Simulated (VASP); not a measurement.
# InSb3 (Fm-3m) in VASP: vibrations by perturbation theory with PBEsol

Aim: the vibrations by perturbation theory of InSb3 with PBEsol.

All numbers are computed with VASP 6.6.1; they aren't measurements. Logs are shortened: lines on timing, memory, paths and dates and some standing lists are left out, and cuts for length are marked.

### Step 1. The cell of the first run

It takes space group Fm-3m (No. 225, cubic). The conventional cell has a = 7.589 Å, b = 7.589 Å, c = 7.589 Å, α = 90.00°, β = 90.00°, γ = 90.00°. Within 4.3 Å of Sb (site symmetry m-3m) lie 8 Sb at 3.29 Å and 6 In at 3.79 Å. Sb (site symmetry -43m) has 4 In at 3.29 Å and 10 Sb at 3.29 to 3.79 Å within 4.3 Å. In (site symmetry m-3m) has 14 Sb at 3.29 to 3.79 Å within 4.3 Å.

### Step 2. Vibrations by perturbation theory, PBEsol

Input file INCAR:

```
PREC = Accurate
ENCUT = 520
EDIFF = 1E-8
ISMEAR = -1
SIGMA = 0.05
LREAL = F
LASPH = T
NELM = 60
ALGO = Normal
ISIF = 2
LWAVE = F
LCHARG = T
GGA = PS
IBRION = 8
NSW = 1
```

Input file KPOINTS:

```
regular mesh
0
Gamma
  6 6 6
```

Input file POSCAR:

```
InSb3
1.0
    0.0000000000      3.7945550000      3.7945550000
    3.7945550000      0.0000000000      3.7945550000
    3.7945550000      3.7945550000      0.0000000000
Sb In
3 1
Direct
    0.5000000000      0.5000000000      0.5000000000
    0.7500000000      0.7500000000      0.7500000000
    0.2500000000      0.2500000000      0.2500000000
    0.0000000000      0.0000000000      0.0000000000
```

Potentials or basis: VASP PAW PBE potentials, release 64 (Sb, In_d).

Started as:

```sh
$ cat potpaw_PBE.64/Sb/POTCAR potpaw_PBE.64/In_d/POTCAR > POTCAR
$ mpirun -np 1 vasp_std > vasp.out
```

OUTCAR:

```text
PREC = Accurate
   ENCUT = 520
   EDIFF = 1E-8
   ISMEAR = -1
   LREAL = F
   LASPH = T
   NELM = 60
   ISIF = 2
   GGA = PS
   IBRION = 8
   NSW = 1

 ion  position               nearest neighbor table
   1  0.500  0.500  0.500-   2 3.29   3 3.29   3 3.29   3 3.29   3 3.29   2 3.29   2 3.29   2 3.29
                             4 3.79   4 3.79   4 3.79   4 3.79   4 3.79   4 3.79
   2  0.750  0.750  0.750-   1 3.29   4 3.29   1 3.29   1 3.29   1 3.29   4 3.29   4 3.29   4 3.29

   3  0.250  0.250  0.250-   1 3.29   4 3.29   4 3.29   4 3.29   4 3.29   1 3.29   1 3.29   1 3.29

   4  0.000  0.000  0.000-   2 3.29   3 3.29   2 3.29   2 3.29   2 3.29   3 3.29   3 3.29   3 3.29
                             1 3.79   1 3.79   1 3.79   1 3.79   1 3.79   1 3.79

  LATTYP: Found a face centered cubic cell.
 ALAT       =     7.5891100000

  Lattice vectors:

 A1 = (   0.0000000000,   3.7945550000,   3.7945550000)
 A2 = (   3.7945550000,   0.0000000000,   3.7945550000)
 A3 = (   3.7945550000,   3.7945550000,   0.0000000000)

Analysis of symmetry for initial positions (statically):
=====================================================================
 Subroutine PRICEL returns:
 Original cell was already a primitive cell.

 Routine SETGRP: Setting up the symmetry group for a
 face centered cubic supercell.

 Subroutine GETGRP returns: Found 48 space group operations
 (whereof 48 operations were pure point group operations)
 out of a pool of 48 trial point group operations.

The static configuration has the point symmetry O_h .

Analysis of symmetry for dynamics (positions and initial velocities):
=====================================================================
 Subroutine PRICEL returns:
 Original cell was already a primitive cell.

 Routine SETGRP: Setting up the symmetry group for a
 face centered cubic supercell.

[... 517 lines left out ...]
    total drift:                               -0.000000      0.000000      0.000000

  FREE ENERGIE OF THE ION-ELECTRON SYSTEM (eV)
  ---------------------------------------------------
  free  energy   TOTEN  =       -16.0425979725 eV

  energy  without entropy=      -16.0111556162  energy(sigma->0) =      -16.02687679

[... ionic steps 2 to 12 ...]

--------------------------------------- Ionic step       13  -------------------------------------------

 Free energy of the ion-electron system (eV)
  ---------------------------------------------------
  ---------------------------------------------------
  free energy    TOTEN  =        -0.23939845 eV

  energy without entropy =       -0.23939845

------------------------ aborting loop because EDIFF is reached ----------------------------------------

 INTERNAL STRAIN TENSOR  FOR ION    4  DIRECTION 1   (eV/Angst):
 -----------------------------------------------------------------------------
    -0.04792  0.00000 -0.00000
     0.00000  0.02829  0.00000
     0.00000  0.00000  0.02829

 INTERNAL STRAIN TENSOR FOR ION    4 for displacements in x,y,z  (eV/Angst):
          X           Y           Z          XY          YZ          ZX
  --------------------------------------------------------------------------------
  x     0.00000     0.00000     0.00000     0.00000     0.00000     0.00000
  y     0.00000     0.00000     0.00000     0.00000     0.00000     0.00000
  z     0.00000     0.00000     0.00000     0.00000     0.00000     0.00000

 SECOND DERIVATIVES (NOT SYMMETRIZED)
 ------------------------------------
               1X          1Y          1Z          2X          2Y          2Z          3X          3Y          3Z          4X          4Y          4Z
  1X    -0.491767    0.000000    0.000000   -0.149728    0.000000    0.000000   -0.149728    0.000000    0.000000    0.791224    0.000000    0.000000
  1Y     0.000000   -0.491767    0.000000    0.000000   -0.149728    0.000000    0.000000   -0.149728    0.000000    0.000000    0.791224    0.000000
  1Z     0.000000    0.000000   -0.491767    0.000000    0.000000   -0.149728    0.000000    0.000000   -0.149728    0.000000    0.000000    0.791224
  2X    -0.150823    0.000000    0.000000   -0.764501    0.000000    0.000000    0.556188    0.000000    0.000000    0.359137    0.000000    0.000000
  2Y     0.000000   -0.150823    0.000000    0.000000   -0.764501    0.000000    0.000000    0.556188    0.000000    0.000000    0.359137    0.000000
  2Z     0.000000    0.000000   -0.150823    0.000000    0.000000   -0.764501    0.000000    0.000000    0.556188    0.000000    0.000000    0.359137
  3X    -0.150823    0.000000    0.000000    0.556188    0.000000    0.000000   -0.764501    0.000000    0.000000    0.359137    0.000000    0.000000
  3Y     0.000000   -0.150823    0.000000    0.000000    0.556188    0.000000    0.000000   -0.764501    0.000000    0.000000    0.359137    0.000000
  3Z     0.000000    0.000000   -0.150823    0.000000    0.000000    0.556188    0.000000    0.000000   -0.764501    0.000000    0.000000    0.359137
  4X     0.785103    0.000000    0.000000    0.350685    0.000000    0.000000    0.350685    0.000000    0.000000   -1.486473    0.000000    0.000000
  4Y     0.000000    0.785103    0.000000    0.000000    0.350685    0.000000    0.000000    0.350685    0.000000    0.000000   -1.486473    0.000000
  4Z     0.000000    0.000000    0.785103    0.000000    0.000000    0.350685    0.000000    0.000000    0.350685    0.000000    0.000000   -1.486473

 Eigenvectors and eigenvalues of the dynamical matrix
 ----------------------------------------------------

   1 f  =    2.086108 THz    13.107403 2PiTHz   69.585070 cm-1     8.627445 meV
             X         Y         Z           dx          dy          dz
      3.794555  3.794555  3.794555     0.000000    0.000000    0.447069
      5.691833  5.691833  5.691833     0.000000    0.000000    0.193141
      1.897277  1.897277  1.897277     0.000000    0.000000    0.193141
      0.000000  0.000000  0.000000    -0.000000   -0.000000   -0.851776
[... 71 lines left out ...]
  12 f/i=    0.008361 THz     0.052531 2PiTHz    0.278881 cm-1     0.034577 meV
             X         Y         Z           dx          dy          dz
      3.794555  3.794555  3.794555    -0.502599    0.089385    0.008418
      5.691833  5.691833  5.691833    -0.490026    0.087149    0.008207
      1.897277  1.897277  1.897277    -0.490026    0.087149    0.008207
      0.000000  0.000000  0.000000    -0.486025    0.086437    0.008140

--------------------------------------------------------------------------------------------------------

 ELASTIC MODULI CONTR FROM IONIC RELAXATION (kBar)
 Direction    XX          YY          ZZ          XY          YZ          ZX
 --------------------------------------------------------------------------------
 XX           0.0000      0.0000      0.0000      0.0000      0.0000      0.0000
 YY           0.0000      0.0000      0.0000      0.0000      0.0000      0.0000
 ZZ           0.0000      0.0000      0.0000      0.0000      0.0000      0.0000
 XY           0.0000      0.0000      0.0000   -112.5595     -0.0000      0.0000
 YZ           0.0000      0.0000      0.0000     -0.0000   -112.5595     -0.0000
 ZX           0.0000      0.0000      0.0000      0.0000     -0.0000   -112.5595
 --------------------------------------------------------------------------------
```

OSZICAR:

```text
N       E                     dE             d eps       ncg     rms          rms(c)
DAV:   1     0.188410661029E+03    0.18841E+03   -0.11039E+04   576   0.143E+03
DAV:   2     0.249341960106E+00   -0.18816E+03   -0.18519E+03   628   0.320E+02
DAV:   3    -0.155491519374E+02   -0.15798E+02   -0.15363E+02   758   0.946E+01
DAV:   4    -0.160926487959E+02   -0.54350E+00   -0.53992E+00   676   0.177E+01
[... 61 lines left out ...]
RMM:  15    -0.239398545934E+00    0.28684E-06    0.13132E-08  2353   0.508E-05    0.621E-06
RMM:  16    -0.239398472370E+00    0.73564E-07    0.36151E-09  2019   0.180E-05    0.220E-06
RMM:  17    -0.239398486708E+00   -0.14338E-07   -0.48522E-09  1892   0.993E-06    0.335E-06
RMM:  18    -0.239398454870E+00    0.31837E-07    0.49168E-10  1799   0.831E-06    0.605E-07
RMM:  19    -0.239398451509E+00    0.33615E-08   -0.14290E-09  1630   0.530E-06    0.770E-07
 Linear response finished
```

Run time: 11 min. Hardware: 1 thread of Intel Xeon 8259CL, shared host; peak memory 0.42 GiB.

What came out:

```yaml
Highest_phonon_frequency_at_Γ_LO-TO_splitting_left_out: 70 cm⁻¹
```

Phonon frequencies in cm⁻¹ (negative: imaginary):
| q point | frequencies |
| --- | --- |
| (0.000, 0.000, 0.000) | 0 0 0 16 16 16 54 54 54 70 70 70 |

Caveat: the cell stands under pressure or tension, which shifts response properties; spin-orbit coupling is left out, which moves the levels of the heavy elements.

Follow-up:

The output of the VASP run above holds a warning:

```
Your highest band is occupied at some k-points! Unless you are
performing a calculation for an insulator or semiconductor, without
unoccupied bands, you have included TOO FEW BANDS!! Please increase
the parameter NBANDS in file INCAR to ensure that the highest band
is unoccupied at all k-points. It is always recommended to include
a few unoccupied bands to accelerate the convergence of
molecular-dynamics runs (even for insulators or semiconductors),
since the presence of unoccupied bands improves wavefunction
prediction and helps to suppress 'band-crossings'.
```

With 18 bands the highest one wasn't always empty. A run without an empty band can't tell whether further states should be occupied, and if they should, its results are off.

The run was repeated with this line in the INCAR, all else as before:

```
NBANDS = 26
```

The warning no longer appears.

|  | first run | second run |
| --- | --- | --- |
| lowest mode of the calculated cell (cm⁻¹) | 0 | 0 |
| highest mode of the calculated cell (cm⁻¹) | 70 | 70 |

Here the values hardly move, which could only be known by checking.

Both runs used VASP 6.6.1, the later one in a build with local bug fixes. The second took 7.8 min on one core of an Intel Xeon Platinum 8375C, on a shared host.
